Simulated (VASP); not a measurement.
The system is Ga2SnSe.

```
Ga Sn Se
1.0
     3.83684    0.00767   -0.05980
    -1.91178    3.43119    0.01854
    -0.24819   -0.05447   16.92759
Ga Sn Se
4 2 2
Direct
  0.04477 0.04247 0.07864
  0.00167 0.03004 0.93022
  0.32255 0.66199 0.46067
  0.70028 0.37267 0.53896
  0.33203 0.65358 0.65097
  0.60512 0.27583 0.35319
  0.28914 0.67617 0.14234
  0.65672 0.28012 0.85000
```

The cell was built by a generator and needn't be a form met in nature.

```yaml
Program: VASP 6.6.1
Task: relaxation of cell and atoms
Functional: PBE
Potentials_or_basis: VASP PAW PBE potentials, release 64 (Ga_d, Sn_d, Se)
Cutoff: 520 eV
k_mesh: 7 × 7 × 2
Occupations: gaussian, width 0.15 eV
Spin: no spin polarisation
```

At the start: pressure -0.3 GPa; volume 27.88 Å³/atom.

Problem. How do energy, volume and symmetry change on relaxing?

Solution. Over 50 steps the energy falls by 99.4 meV/atom and the volume is 27.55 Å³/atom (-1.2 %); space group P1 (No. 1, to 0.05 Å).

Step by step:
```csv
step,energy change (eV),largest force (eV/Å),pressure (GPa),volume (Å³)
1,0.0000,1.6327,-0.27,223.04
3,-0.5311,1.1158,-0.48,220.05
5,-0.7018,0.5359,0.69,215.61
7,-0.7693,0.2192,-0.28,219.75
9,-0.7821,0.0874,0.13,217.63
11,-0.7823,0.1020,0.21,217.34
13,-0.7876,0.0840,-0.08,218.60
15,-0.7896,0.0568,0.13,218.23
17,-0.7916,0.0771,-0.18,219.53
19,-0.7916,0.0709,-0.22,219.48
21,-0.7916,0.0682,-0.11,219.45
23,-0.7925,0.0624,0.02,219.57
25,-0.7926,0.0625,0.03,219.61
27,-0.7933,0.0323,-0.02,219.86
29,-0.7935,0.0754,-0.07,220.18
31,-0.7935,0.0617,-0.11,220.12
33,-0.7935,0.0584,0.00,220.11
35,-0.7941,0.0322,-0.13,220.33
37,-0.7944,0.0474,-0.03,220.49
39,-0.7943,0.1405,-0.07,221.12
41,-0.7946,0.0723,-0.03,220.75
43,-0.7946,0.0727,-0.15,220.77
45,-0.7948,0.0874,-0.03,220.72
47,-0.7949,0.0934,-0.05,220.67
49,-0.7952,0.0415,0.09,220.53
50,-0.7953,0.0293,0.06,220.37
```

Final structure:
```xyz
8
Lattice="3.9439 -0.0041 -0.0109 -1.9776 3.4220 -0.0307 -0.0224 -0.1835 16.3400" Properties=species:S:1:pos:R:3 pbc="T T T"
Ga   -0.0306    0.0426    1.2398
Ga    1.9325    3.2413   15.0691
Ga   -0.0400    2.1483    7.5244
Ga    1.9417    1.0264    8.8086
Sn   -0.0201    2.1930   10.4897
Sn    1.9179    0.9774    5.8409
Se   -0.0308    2.3327    2.3239
Se    1.9306    0.9510   13.9795
```

Timing: the PBE cell relaxation behind this (8 atoms in its input) took 30 min on 8 MPI ranks of Intel Xeon Platinum 8259CL (Skylake/Cascade Lake). Launch command: `mpirun -np 8 vasp_std > vasp.out`. The host was shared with other jobs.

Follow-up:

The output of the VASP run above holds a warning:

```
You have a (more or less) 'small supercell' and for smaller cells
it is recommended to use the reciprocal-space projection scheme!
The real-space optimization is not efficient for small cells and it
is also less accurate ...
Therefore, set LREAL=.FALSE. in the INCAR file.
```

LREAL = Auto evaluates the projectors on a real-space grid. That approximation is meant to save time in large cells, and LREAL = .FALSE. avoids its error.

So the calculation was run again with this line in the INCAR, and nothing else changed:

```
LREAL = .FALSE.
```

The warning no longer appears.

|  | first run | second run |
| --- | --- | --- |
| relaxed volume per atom (Å³) | 27.55 | 27.39 |
| relaxed length of the first cell vector (Å) | 3.944 | 3.944 |

The relaxed cell differs a little between the runs, which may also reflect where each relaxation stopped.

Both runs used VASP 6.6.1, the later one in a build with local bug fixes that don't change this comparison. The second took 52 min on one core of an Intel Xeon 6975P-C, on a shared host.
